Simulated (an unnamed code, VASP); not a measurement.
**Ta2Al (Ta-Al-Ta stack, (111) layers): VASP beside the unnamed code**

One calculation is typed for both programs; each brings its own data sets. How far apart do they land? Of the first pair: The structure shown is the start of the unnamed-code relaxation below; VASP solves that cell, so the two are compared at the walk's first step.

Main program and level: unnamed code; plane waves, with VASP 6.6.1 beside it; PBEsol.

## Step 1: Starting point

The cell holds 3 atoms: 2 Ta and 1 Al. Cell: a = 2.864 Å, b = 2.864 Å, c = 33.153 Å, α = 90.0°, β = 90.0°, γ = 120.0°. It derives from Ta2Al. Vacuum lies along c. The height across the vacuum is the one that the program set for its solve, not the one typed.

## Step 2: unnamed code: relaxation, PBEsol

The unnamed code runs on its default PAW (the set named soft_2) files.

The two programs are compared at the cell with which this relaxation starts, whose forces are those of its first step.

File input.yaml:

```yaml
crystal:
  lattice:
    - [2.86378, 0.0, 0.0]
    - [-1.43189, 2.48011, 0.0]
    - [0.0, 0.0, 15.67654]
  atoms:
    - { symbol: Ta, position: [0.0, 0.0, 0.35084279] }
    - { symbol: Al, position: [0.33333333, 0.66666667, 0.5] }
    - { symbol: Ta, position: [0.66666667, 0.33333333, 0.64915721] }
  periodic: [true, true, false]
kpoints:
  mp_grid: { grid: [12, 12, 1] }
hamiltonian:
  xc: pbesol
scf:
  occupations: { method: gaussian, width: 0.1 }
output:
  forces: true
  stress: true
  eigenvalues: true
  write_density: true
  write_potential: true
  elf: true
  volumetric_format: npy
relax:
  adjacent_minimum: "off"
  f_tol: 0.005
  max_steps: 80
  cell: { stress_2d_tol: 0.02 }
```

The run is started by

```
dft run input.yaml --threads 4 --pin off --max-ram 16384MiB --backend cpu --events-out ev --progress --plain --runs-dir out
```

Some long numbers in the logs are rounded to 6 decimals here.

The log of the run:

```text
Warning: crystal.periodic: the lattice vector that does not repeat stood 0.000° off the slab's normal, 15.677 Å along it as the deck builds it. The run solves the slab on a vector along the normal, 33.153 Å long, with every atom where it was (on the deck's vector they left 11.00 Å outside them, and the widest stretch free of ions among them is 2.34 Å). A fractional position that the run reports is one of the run's ce [...]
crystal.periodic: the lattice vector that does not repeat stood 0.000° off the slab's normal, 15.677 Å along it as the deck builds it. The run solves the slab on a vector along the normal, 33.153 Å long, with every atom where it was (on the deck's vector they left 11.00 Å outside them, and the widest stretch free of ions among them is 2.34 Å). A fractional position that the run reports is one of the run's cell, which [...]
Engine: dft, aarch64-unknown-linux-gnu
Pseudopotentials: kind: paw
Pseudopotential: Ta, paw, valence charge 13, recommended cutoff 420 eV (normal), Ta.paw
Pseudopotential: Al, paw, valence charge 3, recommended cutoff 420 eV (normal), Al.paw
Functional definition: PBEsol
  exchange = pbesol_x
  correlation = pbesol_c
Crystal: 3 atoms, lattice volume = 235.469 Å³
Basis set: ecut = 420 eV, 4623 PW (Γ), exchange–correlation on 40×40×450 points (8 copies of the dense FFT grid, shifted against one another)
Bands: 19, of which v1, the nominal top of the filled ones, is band 15 counted from 1 (14 counted from 0)
Symmetry: 12 space group operations
Space group: P-3m1 (ITA 164), of the structure as read, at distance tolerance 6.2e-5 Å
k-points: 19 of 144
Non-local potential: Ta, projectors of the file, l = 0: 3, l = 1: 2, l = 2: 2, l = 3: 1
Non-local potential: Al, projectors of the file, l = 0: 2, l = 1: 2, l = 2: 1
PAW form: soft (Blöchl's): semilocal exchange-correlation on the pseudo side does not see the compensation charge
PAW frozen core: Ta, regenerated for the run's functional, and the local potential with it (the file was generated under x = pbe(κ = 0.804, μ = 0.219515), c = pbe(β = 0.066725))
PAW frozen core: Al, regenerated for the run's functional, and the local potential with it (the file was generated under x = pbe(κ = 0.804, μ = 0.219515), c = pbe(β = 0.066725))
PAW one-centre angular grid: Ta, 590 points (default); XC on 64 Gauss nodes
PAW one-centre angular grid: Al, 110 points (default); XC on 64 Gauss nodes
Initial density: superposition of atomic densities (neutral atoms: chi_scale 0, normalization atom), corrected by the library's trained network
Initial wavefunctions: pseudopotential atomic-orbital guess
Functional: x = pbesol(κ = 0.804, μ = 0.123457), c = pbesol(β = 0.046)
SCF iter   1: F=—  HF=-20134.874760 eV  |F-HF|=—  |Δ(HF+E_count)|=         —  Δρ=4.41e-3  dr2=1.27e-1  ethr=1.77e-3  ⟨swp⟩=12.8  Hψ=3018  notcnv=0
[...]
eigensolver tolerance schedule: the retry pair's looser diagonalisation over-reported the residual by 805.34 of it (diagonalisation noise at 0.26 of the residual, at the tolerance the schedule requests for it); recorded, not acted on — ethr = c·dr2/N_el stays at c = 1.0e-1
preconditioner: auto → LDOS  [metal: Δε(μ)=0.007 eV  Ē_g=4.524 eV  σ=0.100 eV  W_gap=0.04  n_scr=20 (ndim 8)  ℏωp=8.9 eV  f_vac=0.702  D(μ)=4.47/eV (n_scr^D=20)  β→1.0]
SCF iter   2: F=—  HF=-20134.942122 eV  |F-HF|=—  |Δ(HF+E_count)|=   1.96e-5  Δρ=2.66e-6  dr2=8.87e-8  ethr=9.84e-10  ⟨swp⟩=5.1  Hψ=1147  notcnv=0
SCF iter   3: F=—  HF=-20134.942122 eV  |F-HF|=—  |Δ(HF+E_count)|=   2.73e-8  Δρ=1.33e-6  dr2=2.55e-8  ethr=3.06e-10  ⟨swp⟩=3.9  Hψ=765  notcnv=0
SCF iter   4: F=—  HF=-20134.942122 eV  |F-HF|=—  |Δ(HF+E_count)|=   6.25e-9  Δρ=5.74e-7  dr2=5.17e-9  ethr=8.80e-11  ⟨swp⟩=1.6  Hψ=423  notcnv=0
SCF iter   5: F=—  HF=-20134.942122 eV  |F-HF|=—  |Δ(HF+E_count)|=   1.79e-9  Δρ=2.47e-7  dr2=4.45e-10  ethr=1.78e-11  ⟨swp⟩=3.3  Hψ=697  notcnv=0
SCF iter   6: F=—  HF=-20134.942122 eV  |F-HF|=—  |Δ(HF+E_count)|=  9.86e-10  Δρ=5.40e-8  dr2=1.77e-11  ethr=1.53e-12  ⟨swp⟩=2.9  Hψ=617  notcnv=0
SCF iter   7: F=—  HF=-20134.942122 eV  |F-HF|=—  |Δ(HF+E_count)|=  4.04e-10  Δρ=2.20e-8  dr2=4.47e-12  ethr=1.00e-12  ⟨swp⟩=1.6  Hψ=416  notcnv=0
SCF iter   8: F=-20134.942122 eV  HF=-20134.942122 eV  |F-HF|=5.09e-11  |Δ(HF+E_count)|=  9.82e-11  Δρ=6.02e-9  dr2=5.80e-14  ethr=1.00e-12  ⟨swp⟩=15.2  Hψ=2955  notcnv=0
SCF 6 converged in 8 iterations: F = -20134.942122 eV  dr2 = 5.80e-14
relax step   6: F+E_penalty+E_count = -20134.94212204 eV  Δ(F+E_penalty+E_count) = +6.276e-4 eV  max|allowed force component| = 7.619e-4 eV/Å  Δτ_max = 0.0000 Å  P = -0.022 N/m  Ω = 223.927 Å³  fix = [c, alpha, beta]  reactions: c -0.000 N/m  stress off target by 2.15e-2 N/m on what of the cell is left free  SCF on the basis re-selected at this cell (its energy is not comparable with the rows above)  (8 SCF iters)
[...]
relax step   7: F+E_penalty+E_count = -20134.94212446 eV  Δ(F+E_penalty+E_count) = -2.427e-6 eV  max|allowed force component| = 9.782e-6 eV/Å  Δτ_max = 0.0001 Å  P = -0.000 N/m  Ω = 223.903 Å³  energy of the carried Pulay correction = +1.871e-6 eV  fix = [c, alpha, beta]  reactions: c -0.000 N/m  (5 SCF iters, dr2 threshold 5.38e-10 eV, accepted)
[...]
relax step   8: F+E_penalty+E_count = -20134.94212144 eV  Δ(F+E_penalty+E_count) = +3.018e-6 eV  max|allowed force component| = 1.120e-5 eV/Å  Δτ_max = 0.0000 Å  P = -0.001 N/m  Ω = 223.903 Å³  fix = [c, alpha, beta]  reactions: c -0.000 N/m  stress off target by 5.32e-4 N/m on what of the cell is left free  SCF on the basis re-selected at this cell (its energy is not comparable with the rows above)  (6 SCF iters)
basis re-selected at this cell: Δ(F+E_penalty+E_count) = +3.018e-6 eV, ΔP = -0.000 N/m vs the last step (what re-selecting the basis moved, of the pressure what is left beyond the Pulay correction that the steps carried, after the strain that the cell walked since its last selection, with what the two solves' SCF thresholds leave and, on support functions, any second-order correction that the steps lacked; it is no m [...]
SCF converged after 6 iterations
Free energy (F): -20134.942121 eV
Harris-Foulkes:  -20134.942121 eV  (|F-HF|=7.28e-12)
Internal energy: -20134.919763 eV  (E = F + TS)
E sigma→0 (E₀):  -20134.930942 eV
Entropy (-TS):   -0.022359 eV (-7.453 meV/atom)
Fermi energy:    -5.699548 eV
--- Per-component energies (eV) ---
  E_band       = -874.493265
  E_kinetic    = 755.086077
  E_local      = -65384.417858  (includes V_loc(G=0)·N_el)
  E_nonlocal   = 47.264596
  E_hartree    = 32187.955416
  E_xc         = -471.639216
  E_vxc        = -434.532164  (∫ρ·V_xc dr)
  E_paw        = -17000.007865  (= ΣΔE_a)
  E_vpaw       = -233.805057  (= ΣTr[D̂ρ^β])
  E_aug_tail   = 0.000289  (compensation charges beyond the density's cutoff)
  E_ewald      = 29730.392366
  E_core_change = 0.446432  (= ΣΔE_core)
  E_smearing   = -0.022359  (= −TS)
  E_closure    = -0.000000  (closes the sum)
  Σ components = -20134.942121   (vs F -20134.942121, Δ=0.00e0)
--- Forces (eV/Å), atoms counted from 1 ---
  atom   1  Ta     0.00000000     0.00000000     0.00001120
  atom   2  Al    -0.00000000     0.00000000     0.00000000
  atom   3  Ta     0.00000000    -0.00000000    -0.00001120
  max |Σ_I F_I| component: 9.25e-18 eV/Å
--- 2D stress c σ (N/m, compression-positive) ---
       -0.000532       0.000000      -0.000000
        0.000000      -0.000532       0.000000
       -0.000000       0.000000      -0.000000
  P = ½ c Tr σ = -0.0005 N/m
--- Band table (eV; the first three rows and the last of 19) ---
  k-point 0: bands = [... 11 lower, -7.7982, -5.8526, -5.6474, -4.7295, -4.7295, -4.7282, -4.7282, -1.0967]
  k-point 1: bands = [... 11 lower, -7.6752, -5.8143, -5.7045, -5.0560, -5.0435, -4.4422, -4.4380, -1.9049]
  k-point 2: bands = [... 11 lower, -7.4274, -5.8703, -5.8596, -5.6969, -5.6069, -3.6044, -3.5929, -2.8045]
  k-point 18: bands = [... 11 lower, -7.2382, -5.7779, -5.7691, -5.7691, -5.7691, -5.5894, -5.5894, -1.7260]
--- Relaxed structure (6 steps of the walk, 5 accepted, 2 SCFs on fresh bases) ---
  F+E_penalty+E_count = -20134.94212144 eV   max|allowed force component| = 1.120e-5 eV/Å   (the final SCF, on the basis selected at the relaxed cell)
  cell:  # Å, volume = 223.9028 Å³
    - [2.792560, 0.0, 0]
    - [-1.396280, 2.418428, 0]
    - [0, 0, 33.153076]
  atoms:
    - { symbol: Ta, position: [-7.261242333535916e-19, 0, 0.165050] }
    - { symbol: Al, position: [0.333333, 0.666667, 0.236427] }
    - { symbol: Ta, position: [0.666667, 0.333333, 0.307804] }
```

It took 18 s on 4 threads of Arm Neoverse V1, shared host; peak memory 0.55 GiB.

Reading the cycles: dr2 is the Hartree energy of the density residual (eV), the measure of convergence; HF is the Harris–Foulkes estimate of the energy, which meets the free energy F at convergence.

## Step 3: VASP: single point, PBEsol, start cell, pair 1

The same cell, functional, mesh and smearing now go to VASP, with its own data sets.

Lines of VASP's logs that name or quote its potential files are left out.

File INCAR:

```
SYSTEM = Ta2Al
PREC = Accurate
ENCUT = 400
EDIFF = 1E-06
NELM = 120
ISMEAR = 0
SIGMA = 0.1
LREAL = .FALSE.
ALGO = Normal
GGA = PS
NBANDS = 18
LASPH = .TRUE.
LORBIT = 11
LWAVE = .FALSE.
LCHARG = .FALSE.
ISIF = 2
LDIPOL = .TRUE.
IDIPOL = 3
DIPOL = 0.5 0.5 0.236
LVHAR = .TRUE.
GGA_COMPAT = .FALSE.
NELMDL = -8
KPAR = 2
```

File POSCAR:

```
Ta2Al
1.0
    2.8637820000      0.0000000000      0.0000000000
   -1.4318910000      2.4801080000      0.0000000000
    0.0000000000      0.0000000000     33.1530760000
Ta Al
2 1
Direct
    0.9999999328      0.9999998656      0.1658971554
    0.6666665994      0.3333331990      0.3069561027
    0.3333332661      0.6666665323      0.2364266290
```

File KPOINTS:

```
Automatic mesh
0
Gamma
12 12 1
0 0 0
```

The projector-augmented-wave data sets are Ta_pv and Al (PBE family, release 64).

The run is started by

```
mpirun -np 2 vasp_std
```

The log of the run:

```text
[banner, memory and clock lines left out]
running    2 mpi-ranks, on    1 nodes
 distrk:  each k-point on    1 cores,    2 groups
 distr:  one band on    1 cores,    1 groups

 POSCAR found type information on POSCAR TaAl
 POSCAR found :  2 types and       3 ions
|                                                                             |
|               ----> ADVICE to this user running VASP <----                  |
|                                                                             |
|     You enforced a specific xc type in the INCAR file but a different       |
|     [... a line on the potential file left out ...]
|     I HOPE YOU KNOW WHAT YOU ARE DOING!                                     |
|                                                                             |

 LDA part: xc-table for (Slater+PW92), standard interpolation
 POSCAR, INCAR and KPOINTS ok, starting setup
 FFT: planning ... GRIDC
 FFT: planning ... GRID_SOFT
 FFT: planning ... GRID
 WAVECAR not read
 entering main loop
       N       E                     dE             d eps       ncg     rms          rms(c)
DAV:   1     0.106890810008E+03    0.10689E+03   -0.11474E+04   908   0.838E+02
DAV:   2    -0.224162583296E+02   -0.12931E+03   -0.12806E+03   968   0.218E+02
DAV:   3    -0.283594742478E+02   -0.59432E+01   -0.57570E+01   976   0.412E+01
DAV:   4    -0.284751526979E+02   -0.11568E+00   -0.11501E+00  1020   0.517E+00
DAV:   5    -0.284776012272E+02   -0.24485E-02   -0.24470E-02  1072   0.681E-01
DAV:   6    -0.284776500892E+02   -0.48862E-04   -0.48847E-04  1072   0.811E-02
DAV:   7    -0.284776526651E+02   -0.25759E-05   -0.25759E-05  1060   0.137E-02
DAV:   8    -0.284776527585E+02   -0.93349E-07   -0.93261E-07   970   0.228E-03    0.168E+01
DAV:   9    -0.269668297519E+02    0.15108E+01   -0.14228E+01   742   0.161E+01    0.800E+00
DAV:  10    -0.269590145383E+02    0.78152E-02   -0.84774E+00   776   0.113E+01    0.301E+00
DAV:  11    -0.265121386149E+02    0.44688E+00   -0.24209E+00   790   0.620E+00    0.597E-01
DAV:  12    -0.265128585373E+02   -0.71992E-03   -0.10421E-01   872   0.164E+00    0.249E-01
DAV:  13    -0.265118242345E+02    0.10343E-02   -0.64318E-03   898   0.437E-01    0.176E-01
DAV:  14    -0.265117834986E+02    0.40736E-04   -0.66791E-04   958   0.135E-01    0.123E-01
[...]
DAV:  18    -0.265125166470E+02   -0.72341E-04   -0.17055E-05   854   0.190E-02    0.825E-03
DAV:  19    -0.265125562073E+02   -0.39560E-04   -0.89038E-06   722   0.136E-02    0.565E-03
DAV:  20    -0.265125962857E+02   -0.40078E-04   -0.45186E-06   598   0.981E-03    0.209E-03
DAV:  21    -0.265126327642E+02   -0.36478E-04   -0.27101E-06   532   0.498E-03    0.116E-03
DAV:  22    -0.265126401902E+02   -0.74261E-05   -0.31639E-07   474   0.248E-03    0.390E-04
DAV:  23    -0.265126434708E+02   -0.32805E-05   -0.69705E-08   400   0.114E-03    0.221E-04
DAV:  24    -0.265126446249E+02   -0.11541E-05   -0.31522E-08   398   0.668E-04    0.211E-04
DAV:  25    -0.265126450009E+02   -0.37603E-06   -0.10877E-08   388   0.449E-04
   1 F= -.26512645E+02 E0= -.26501604E+02  d E =-.220820E-01
```

From OUTCAR (step 3):

```text
ion  position               nearest neighbor table
   1  1.000  1.000  0.166-   3 2.86   3 2.86   3 2.86
   2  0.667  0.333  0.307-   3 2.86   3 2.86   3 2.86
   3  0.333  0.667  0.236-   1 2.86   1 2.86   2 2.86   2 2.86   1 2.86   2 2.86

  LATTYP: Found a hexagonal cell.
 ALAT       =     2.8637820000
 C/A-ratio  =    11.5766758783

 Subroutine GETGRP returns: Found 12 space group operations
 (whereof  6 operations were pure point group operations)

The static configuration has the point symmetry C_3v.
 The point group associated with its full space group is D_3d.

 Found     19 irreducible k-points:

   k-points           NKPTS =     19   k-points in BZ     NKDIM =     19   number of bands    NBANDS=     18

   dimension x,y,z NGX =    20 NGY =   20 NGZ =  216
   dimension x,y,z NGXF=    40 NGYF=   40 NGZF=  432

   ENCUT  =  400.0 eV  29.40 Ry    5.42 a.u.   4.67  4.67 54.06*2*pi/ulx,y,z

   NELECT =      25.0000    total number of electrons

 k-points in reciprocal lattice and weights: Automatic mesh
   0.00000000  0.00000000  0.00000000       0.007
   0.08333333 -0.00000000  0.00000000       0.042
   0.16666667 -0.00000000  0.00000000       0.042
   0.25000000 -0.00000000  0.00000000       0.042
   0.33333333 -0.00000000  0.00000000       0.042
   0.41666667 -0.00000000  0.00000000       0.042
   0.50000000 -0.00000000  0.00000000       0.021
   0.08333333  0.08333333  0.00000000       0.042
   0.16666667  0.08333333  0.00000000       0.083
[...]
0.33333333  0.25000000  0.00000000       0.083
   0.33333333  0.33333333  0.00000000       0.014

 dipolmoment           0.000000      0.000000      0.000002 electrons x Angstroem

 average (electrostatic) potential at core
       1 -44.9779       2 -44.9778       3 -82.2802

 E-fermi :  -2.8587

 k-point     1 :       0.0000    0.0000    0.0000
  band No.  band energies     occupation
    ...
      7     -12.0300      2.00000
      8      -9.4775      2.00000
      9      -7.7961      2.00000
     10      -4.6165      2.00000
     11      -2.9633      1.86095
     12      -2.7892      0.32628
     13      -1.9387      0.00000
     14      -1.9387      0.00000
     15      -1.9350      0.00000
     16      -1.9350      0.00000
    ...

 k-point     2 :       0.0833   -0.0000    0.0000
  band No.  band energies     occupation
    ...
      8      -9.1973      2.00000
      9      -7.5206      2.00000
     10      -4.5153      2.00000
     11      -2.9379      1.73767
     12      -2.8545      0.95355
     13      -2.2381      0.00000
     14      -2.2214      0.00000
     15      -1.6787      0.00000
     16      -1.6717      0.00000
     17       0.7734      0.00000
    ...

 k-point     3 :       0.1667   -0.0000    0.0000
  band No.  band energies     occupation
    ...
      9      -6.7753      2.00000
     10      -4.3352      2.00000
     11      -3.0096      1.96717
     12      -3.0014      1.95641
     13      -2.8508      0.91111
     14      -2.7492      0.12169
     15      -0.9210      0.00000
     16      -0.9041      0.00000
     17       0.0283      0.00000
     18       0.8313      0.00000

  Total       -3.4809502     -3.4809504      0.0973157      0.0000000      0.0000000      0.0000000
  in kB      -23.6850345    -23.6850352      0.6621543      0.0000000      0.0000000      0.0000000
  external PRESSURE =     -15.5693051 kB  Pullay stress =       0.0000000 kB

  energy-cutoff  :      400.00
  volume of cell :      235.47
      direct lattice vectors                 reciprocal lattice vectors
     2.863782000  0.000000000  0.000000000     0.349188590  0.201604124  0.000000000
    -1.431891000  2.480108000  0.000000000     0.000000000  0.403208247  0.000000000
     0.000000000  0.000000000 33.153076000     0.000000000  0.000000000  0.030163114

 POSITION                                       TOTAL-FORCE (eV/Angst)
 -----------------------------------------------------------------------------------
      1.43189      2.48011      5.50000        -0.000000      0.000000     -0.026605
      1.43189      0.82670     10.17654         0.000000     -0.000000      0.026605
     -0.00000      1.65341      7.83827         0.000000      0.000000      0.000000
 -----------------------------------------------------------------------------------
    total drift:                               -0.000000      0.000153      0.000094

  FREE ENERGIE OF THE ION-ELECTRON SYSTEM (eV)
  ---------------------------------------------------
  free  energy   TOTEN  =       -26.5126450009 eV

  energy  without entropy=      -26.4905629831  energy(sigma->0) =      -26.50160399

 vacuum level on the upper side and lower side of the slab         2.696         2.695

 total charge
# of ion       s       p       d       tot
------------------------------------------
    1        0.390   6.104   2.378   8.872
    2        0.390   6.104   2.378   8.872
    3        0.404   0.390   0.000   0.795
--------------------------------------------------
tot          1.184  12.599   4.756  18.539

[... 3 further parts left out ...]
```

The run ends at a pressure of -1.56 GPa, with forces up to 0.027 eV/Å.

## Step 4: Comparison

Known differences besides the potentials themselves: the unnamed code cuts the interaction across the vacuum, VASP repeats the sheet with a dipole correction (LDIPOL); the data sets hold 29 valence electrons in the unnamed code (on its default PAW (the set named soft_2) files) and 25 in VASP; the cutoff is 420 eV in the unnamed code and 400 eV in VASP; the unnamed code makes its cores anew for this functional, VASP keeps those of its PBE data sets. Total energies have different zeros and are not compared.

The largest component of a force difference here is 5 meV/Å. Where the cell holds vacuum, a pressure given here is an average over it and none of the material.

## Step 5: unnamed code: relaxation, PBEsol

This run makes the geometry at which the two programs are then compared.

The structure compared here is the end of the unnamed-code relaxation.

This is the run of step 2 again, met here at its other cell.

[end of part 1 of 2]

[Lines on the potential files, build, host, timing and source positions are cut from VASP's logs without a mark.]

[Logs are printed without paths, hosts, clocks, repeated set-up lines and the standing remarks that a program may print on its own settings, such as how far it seeks lower states.]

[Hosts, paths, dates, database ids (printed as entryN), source tags and the programs' standing remarks are cut or masked in the printed files.]
